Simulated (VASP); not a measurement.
Wanted: the native input for a VASP 6.6.1 run.

```
Task                            : G0W0 quasiparticle levels
Functional                      : PBE
Potentials or basis             : VASP PAW PBE potentials, release 64 (As_GW, Sb_d_GW, B_GW)
Cutoff                          : 500 eV
k mesh                          : 6 × 6 × 6
Occupations                     : gaussian, width 0.01 eV
Spin                            : no spin polarisation
Dipole correction               : no
GW scheme                       : G0W0
GW iterations                   : 1
Cutoff of the response function : 150
Frequency points                : 48
Empty bands                     : 84
Further INCAR settings          : ALGO = EVGW0; EDIFF = 1e-08; NBANDS = 97
```

Crystal: B2SbAs.

```
As Sb B
1.0
     1.77745    1.02621    5.81207
    -1.77745    1.02621    5.81207
     0.00000   -2.05242    5.81207
As Sb B
1 1 2
Direct
  0.00133 0.00133 0.00133
  0.49926 0.49926 0.49926
  0.62999 0.62999 0.62999
  0.11942 0.11942 0.11942
```

These files were run (other wordings do the same):

POSCAR

```
B2SbAs
1.0
    1.7774494873      1.0262109400      5.8120721282
   -1.7774494873      1.0262109400      5.8120721282
    0.0000000000     -2.0524218799      5.8120721282
As Sb B
1 1 2
Direct
    0.0013274929      0.0013274929      0.0013274929
    0.4992616358      0.4992616358      0.4992616358
    0.6299940887      0.6299940887      0.6299940887
    0.1194167825      0.1194167825      0.1194167825
```

INCAR.step1

```
SYSTEM = B2SbAs
PREC     = Accurate       ! precision mode
ENCUT    = 500            ! plane-wave cutoff, eV
EDIFF    = 1E-8           ! SCF threshold, eV
ISMEAR   = 0              ! smearing method
SIGMA    = 0.01           ! smearing width, eV
LREAL    = .FALSE.        ! projectors in reciprocal space
LASPH    = .TRUE.         ! aspherical terms in the spheres
NELM     = 60             ! most SCF steps
ALGO     = Normal         ! electronic algorithm
LWAVE    = .TRUE.         ! write WAVECAR
LCHARG   = .FALSE.        ! write CHGCAR
GGA      = PE             ! functional
```

INCAR.step2

```
SYSTEM = B2SbAs
PREC     = Accurate       ! precision mode
ENCUT    = 500            ! plane-wave cutoff, eV
EDIFF    = 1E-8           ! SCF threshold, eV
ISMEAR   = 0              ! smearing method
SIGMA    = 0.01           ! smearing width, eV
LREAL    = .FALSE.        ! projectors in reciprocal space
LASPH    = .TRUE.         ! aspherical terms in the spheres
NELM     = 1              ! most SCF steps
ALGO     = Exact          ! electronic algorithm
LWAVE    = .TRUE.         ! write WAVECAR
LCHARG   = .FALSE.        ! write CHGCAR
GGA      = PE             ! functional
NBANDS   = 97             ! bands
LOPTICS  = .TRUE.         ! frequency-dependent dielectric function
ISTART   = 1
```

INCAR.step3

```
SYSTEM = B2SbAs
PREC     = Accurate       ! precision mode
ENCUT    = 500            ! plane-wave cutoff, eV
EDIFF    = 1E-8           ! SCF threshold, eV
ISMEAR   = 0              ! smearing method
SIGMA    = 0.01           ! smearing width, eV
LREAL    = .FALSE.        ! projectors in reciprocal space
LASPH    = .TRUE.         ! aspherical terms in the spheres
ALGO     = EVGW0          ! electronic algorithm
LWAVE    = .FALSE.        ! write WAVECAR
LCHARG   = .FALSE.        ! write CHGCAR
GGA      = PE             ! functional
NELMGW   = 1            
NBANDS   = 97             ! bands
ENCUTGW  = 150.0          ! cutoff of the response function
NOMEGA   = 48             ! frequency points
PRECFOCK = Fast         
ISTART   = 1            
NBANDSGW = 21
```

KPOINTS

```
regular mesh
0
G
  6 6 6
  0 0 0
```

Potentials or basis: VASP PAW PBE potentials, release 64 (As_GW, Sb_d_GW, B_GW).

Command:

```console
$ cat potpaw_PBE.64/As_GW/POTCAR potpaw_PBE.64/Sb_d_GW/POTCAR potpaw_PBE.64/B_GW/POTCAR > POTCAR
$ cp INCAR.step1 INCAR
$ mpirun -np 1 vasp_std > vasp.out
$ cp INCAR.step2 INCAR
$ mpirun -np 1 vasp_std > vasp.out
$ cp INCAR.step3 INCAR
$ mpirun -np 1 vasp_std > vasp.out
```

Results of the run:

The quasiparticle gap is 1.16 eV. The least direct quasiparticle gap is 2.06 eV and the band gap of the starting levels on the mesh is 0.82 eV. The least direct gap of the starting levels on the mesh is 1.39 eV.

Caveat: screening cutoff and mesh are small and nothing is extrapolated, so the quasiparticle values aren't converged; spin-orbit coupling is left out, which moves the levels of the heavy elements.

Run time: 79 min on 1 thread of Intel(R) Xeon(R) Platinum 8559C (Emerald Rapids) (shared host), peak memory 1.9 GiB.

Checking the settings:

There is a warning in the output of the VASP run above:

```
Automatic setting of frequency mesh for GW failed. Frequency mesh
properly not suitable for determining QP energies. Consider
increasing number of kpoints.
```

The frequency grid, with NOMEGA = 48 and OMEGAMAX left to VASP, is too coarse for a Kohn–Sham gap of 0.82 eV. The warning speaks of k-points, but it appears when OMEGAMAX/NOMEGA is more than about half the Kohn–Sham gap, and a denser frequency grid ends it on the same k mesh.

The run was repeated with these lines in the INCAR, and nothing else changed:

```
NOMEGA = 96
OMEGAMAX = 30
```

The warning no longer appears. A third run, with NOMEGA = 192, tests whether that is enough.

|  | first run | second run | third run |
| --- | --- | --- | --- |
| quasiparticle gap (eV) | 1.16 | 1.14 | 1.12 |
| least direct quasiparticle gap (eV) | 2.06 | 2.04 | 2.02 |

Here the coarse grid did little harm: the three values of the gap lie within 0.04 eV, and those of the direct gap within 0.04 eV. That could only be known by checking. The k mesh, the bands and the response cutoff are unchanged, so this says nothing about their convergence.

All runs used VASP 6.6.1, the later ones in a build with local bug fixes that don't change this comparison. The second took 101 min on one core of an Intel Xeon 6975P-C, on a shared host.
